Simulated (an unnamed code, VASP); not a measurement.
# Te2Pt in two plane-wave programs, part 3 of 3

One calculation is typed for both programs; each brings its own data sets. How far apart do they land? The cell is taken from a series of runs on this material, whose earlier steps may have relaxed, scaled, displaced or heated it; both programs get it as it stands.

VASP 6.6.1 and the unnamed code.

So far: Set-up; the unnamed code: zone-centre phonons, LDA, pair 1; VASP: zone-centre phonons, LDA, pair 1; Comparison.

### Step 5. VASP: zone-centre phonons, LDA, pair 2

Level of this step: LDA; plane waves and PAW (Pt, Te) (VASP).

Second derivatives magnify differences that forces hide, and they need a tight electronic threshold.

Contents of INCAR:

```
SYSTEM = Te2Pt
PREC = Accurate
ENCUT = 500
EDIFF = 1E-08
NELM = 120
ISMEAR = 0
SIGMA = 0.01
LREAL = .FALSE.
ALGO = Normal
GGA = CA
NBANDS = 17
LASPH = .TRUE.
LORBIT = 11
LWAVE = .FALSE.
LCHARG = .FALSE.
ISIF = 2
LDIPOL = .TRUE.
IDIPOL = 3
DIPOL = 0.5 0.5 0.329
LVHAR = .TRUE.
IBRION = 8
GGA_COMPAT = .FALSE.
EFERMI = MIDGAP
NELMDL = -8
KPAR = 2
```

Contents of POSCAR:

```
Te2Pt
1.0
    3.9374991884      0.0000000000      0.0000000000
   -1.9687495942      3.5804730406      0.0000000000
    0.0000000000      0.0000000000     30.4240000000
Pt Te
1 2
Direct
    0.0000000000      0.0000000000      0.3286878780
    0.3290845998      0.6581691996      0.3721721855
    0.6709154002      0.3418308004      0.2852035705
```

Contents of KPOINTS:

```
Automatic mesh
0
Gamma
9 9 1
0 0 0
```

Potentials, in the order of the species: Pt and Te (LDA family, release 64).

Launch:

```console
mpirun -np 2 vasp_std
```

Numbers of over 12 decimals in the logs are rounded to 6 here.

What it wrote:

```text
[... set-up lines as in an earlier step ...]
 entering main loop
       N       E                     dE             d eps       ncg     rms          rms(c)
DAV:   1     0.162232270794E+03    0.16223E+03   -0.62907E+03   850   0.855E+02
DAV:   2     0.269460690253E+01   -0.15954E+03   -0.15142E+03  1422   0.144E+02
DAV:   3    -0.161092017414E+02   -0.18804E+02   -0.18553E+02  1066   0.628E+01
DAV:   4    -0.164691013458E+02   -0.35990E+00   -0.35944E+00  1265   0.104E+01
[...]
DAV:  30    -0.158959702828E+02   -0.26941E-07    0.30479E-10   860   0.295E-05    0.196E-05
DAV:  31    -0.158959702988E+02   -0.16032E-07    0.34172E-10   799   0.295E-05    0.269E-05
DAV:  32    -0.158959703050E+02   -0.61925E-08    0.36840E-10   862   0.122E-05
   1 F= -.15895970E+02 E0= -.15895970E+02  d E =0.000000E+00
 Linear response reoptimize wavefunctions to high precision
DAV:   1    -0.158959703072E+02   -0.21244E-08    0.37482E-10   828   0.773E-06
DAV:   2    -0.158959703070E+02    0.11096E-09    0.38165E-10   893   0.215E-06
[...]
RMM:   9    -0.434440556541E-01    0.82332E-07   -0.61153E-09  1545   0.197E-04    0.122E-04
RMM:  10    -0.434440224674E-01    0.33187E-07   -0.94814E-09  1548   0.666E-05    0.510E-05
RMM:  11    -0.434440195052E-01    0.29622E-08   -0.98694E-09  1525   0.522E-05    0.691E-06
 first order change of Fermi-energy  -0.30604E+00
 force on displaced ion       2 direction 2 :  -0.000  -6.676   0.235
 Linear response progress:
  Degree of freedom:   6/  6
       N       E                     dE             d eps       ncg     rms          rms(c)
RMM:   1    -0.798398529521E-01   -0.79840E-01    0.90858E-03  2381   0.115E+00
RMM:   2    -0.725467621357E-01    0.72931E-02   -0.33186E-03  1510   0.318E-01    0.227E-01
RMM:   3    -0.699704830599E-01    0.25763E-02   -0.12240E-02  1569   0.387E-01    0.185E-01
RMM:   4    -0.686821459932E-01    0.12883E-02   -0.11045E-03  1446   0.138E-01    0.920E-02
[...]
RMM:  19    -0.688979332106E-01    0.35450E-06    0.17959E-09  1625   0.470E-05    0.133E-05
RMM:  20    -0.688976522848E-01    0.28093E-06   -0.75029E-08  1633   0.416E-05    0.947E-06
RMM:  21    -0.688976622444E-01   -0.99597E-08   -0.15729E-08  1451   0.966E-06    0.442E-06
 first order change of Fermi-energy   0.37810E+00
 force on displaced ion       2 direction 3 :  -0.000   0.234  -9.081
 Linear response finished
```

OUTCAR, selected parts (step 5):

```text
  Total       -0.6784417     -2.8603799      0.0696905      0.0000000     -0.0041854      0.0000000
  in kB       -2.5342292    -10.6845713      0.2603196      0.0000000     -0.0156339      0.0000000
  external PRESSURE =      -4.3194936 kB  Pullay stress =       0.0000000 kB

 POSITION                                       TOTAL-FORCE (eV/Angst)
 -----------------------------------------------------------------------------------
      0.00000      0.00000     10.00000         0.000000      0.000000      0.000000
     -0.00000      2.35656     11.32297         0.000000     -0.001461      0.032023
      1.96875      1.22392      8.67703         0.000000      0.001461     -0.032023
 -----------------------------------------------------------------------------------
    total drift:                                0.000000     -0.000000     -0.000015

[... 1 part as in an earlier step ...]

[... 1 further part left out ...]
```

### Step 6. The unnamed code: zone-centre phonons, LDA, pair 2

The same cell, functional (in two slightly different forms) and mesh now go to the unnamed code, which takes its cutoff from its data sets.

The cell is taken from a series of runs on this material, whose earlier steps may have relaxed, scaled, displaced or heated it; both programs get it as it stands.

Contents of input.yaml:

```yaml
crystal:
  lattice:
    - [3.9374991884, 0.0, 0.0]
    - [-1.9687495942, 3.5804730406, 0.0]
    - [0.0, 0.0, 30.424]
  atoms:
    - { symbol: Pt, position: [0.0, 0.0, 0.328687878] }
    - { symbol: Te, position: [0.3290845998, 0.6581691996, 0.3721721855] }
    - { symbol: Te, position: [0.6709154002, 0.3418308004, 0.2852035705] }
  periodic: [true, true, false]
kpoints:
  mp_grid: { grid: [9, 9, 1] }
hamiltonian:
  xc: lda
  pseudopotentials: { kind: paw, paw: { folder: soft_1 }, xc_functional: pbe }
scf:
  occupations: { method: fixed }
output:
  eigenvalues: true
phonons:
  method: dfpt
```

Launch:

```console
dft run input.yaml --threads 4 --pin off --max-ram 16384MiB --backend cpu --events-out ev --progress --plain --runs-dir out
```

What it wrote:

```text
[...]
Crystal: 3 atoms, lattice volume = 428.921 Å³
Basis set: ecut = 420 eV, 8405 PW (Γ), exchange–correlation on 60×60×432 points (8 copies of the dense FFT grid, shifted against one another)
Bands: 30, of which v1, the nominal top of the filled ones, is band 25 counted from 1 (24 counted from 0)
Symmetry: 4 space group operations
[...]
k-point 24: bands = [... 21 lower, -7.9457, -7.2608, -6.8937, -5.6266, -4.2027, -3.3169, -0.7125, 0.2125, ... 1 higher]
  ° read free of the cell's end (the report's vacuum.weakly_bound_levels)
[...]
ASR residual: 8.944e-5 → 0.000e0 eV/Å²; symmetrization residual: 4.049e-5 eV/Å²
[...]
ASR residual per site (eV/Å²): 8.94e-5 4.97e-5 3.77e-5
  Γ frequencies (cm⁻¹): 0.00 0.00 0.00 127.12 133.88 155.41 165.49 175.58 180.56
[...]
[key lines of the parts left out:]
SCF converged after 10 iterations
Free energy (F): -25901.593669 eV
Fermi energy:    -4.939725 eV
```

Elapsed: 1.9 min, on 4 threads of Arm Neoverse V2, shared host; peak memory 1.4 GiB.

### Step 7. Comparison

What differs besides the data sets and the points named for the pairs above, as far as they apply: the data sets hold 50 valence electrons in the unnamed code (on its PAW soft_1 files) and 22 in VASP. Total energies have different zeros and are not compared.

Compared:

```
             quantity  unnamed  VASP  difference
optical mode 1 (cm⁻¹)   127.1  127.4     -0.25 %
optical mode 2 (cm⁻¹)   133.9  134.2     -0.24 %
optical mode 3 (cm⁻¹)   155.4  156.1     -0.41 %
optical mode 4 (cm⁻¹)   165.5  165.9     -0.26 %
optical mode 5 (cm⁻¹)   175.6  175.8     -0.11 %
optical mode 6 (cm⁻¹)   180.6  180.9     -0.19 %
```

Modes are paired by rising frequency, not by their patterns, so a pair may set unlike modes beside each other; they are those without the splitting of longitudinal modes. Where the cell holds vacuum, a pressure given here is an average over it and none of the material.

### Step 8. Outcome

* r.m.s. difference of the optical zone-centre modes, each program's sorted by frequency (zone-centre phonons, LDA, pair 1): 0.40 cm⁻¹
* r.m.s. difference of the optical zone-centre modes, each program's sorted by frequency (zone-centre phonons, LDA, pair 2): 0.40 cm⁻¹

**Reading.** The r.m.s. difference of the optical zone-centre modes, each program's sorted by frequency is 0.40 cm⁻¹ (zone-centre phonons, LDA, pair 1). The data sets hold unlike numbers of valence electrons (50 in the unnamed code and 22 in VASP), so part of the differences may come from the potentials. Such differences can come from data sets, numerical settings and the points named under the comparisons, not from the functional's error against experiment.

### A check: the dipole correction in a response run

Step 3, named below, is in an earlier part.

The input of VASP's phonon run in step 3 combines linear response (IBRION = 8) with the dipole correction (LDIPOL). VASP doesn't warn of that, but in this version the combination can spoil the modes that move atoms along the normal.

The rerun leaves the dipole correction out. Changes to INCAR:

```diff
-LDIPOL = .TRUE.
-IDIPOL = 3
-DIPOL = 0.5 0.5 0.329
-LVHAR = .TRUE.
-KPAR = 2
+KPAR = 4
```

KPAR shares the k points among the ranks. Before and after:

| run | LDIPOL |
| --- | --- |
| first run | on |
| rerun | off |
| finite displacements | on |

The modes in cm⁻¹, with imaginary ones negative and each column sorted, so that a row need not be the same vibration throughout:

| no. | first run | rerun | finite displacements |
| --- | --- | --- | --- |
| 1 | -2.7 | 0.0 | 0.0 |
| 2 | 0.0 | 0.0 | 0.0 |
| 3 | 0.0 | 0.0 | 0.0 |
| 4 | 126.8 | 126.8 | 126.8 |
| 5 | 134.7 | 134.7 | 134.7 |
| 6 | 156.1 | 156.0 | 156.0 |
| 7 | 167.4 | 167.4 | 167.4 |
| 8 | 171.7 | 171.8 | 171.7 |
| 9 | 183.4 | 183.4 | 183.5 |

Finite displacements (IBRION = 6) are an independent check, and do work with the dipole correction. Row by row, the rerun and that check differ by at most 0.1 cm⁻¹. The first run was on 2 MPI ranks of Intel Xeon Platinum 8488C (Sapphire Rapids), shared host. The new runs used another build of VASP 6.6.1, on 4 MPI ranks of AMD EPYC (Zen 3) in a virtual machine, shared host.

Other runs of this study shared this setting, and were rerun too (modes are numbered from the lowest):

| run | quantity | first | rerun |
| --- | --- | --- | --- |
| LDA phonon run, first cell vector 3.937 Å (step 5) | mode 1 (cm⁻¹) | -2.6 | 0.0 |
|  | mode 4 (cm⁻¹) | 127.4 | 127.4 |

Row by row, the first run and the rerun differ by at most 2.7 cm⁻¹. The other numbers above are still those of the first settings.

[Lines on the potential files, build, host, timing and source positions are cut from VASP's logs without a mark.]

[Logs are printed without paths, hosts, clocks, repeated set-up lines and the standing remarks that a program may print on its own settings, such as how far it seeks lower states.]

[Hosts, paths, dates, database ids (printed as entryN), source tags and the programs' standing remarks are cut or masked in the printed files.]

[VASP runs that did not converge can be left out without a line of their own.]
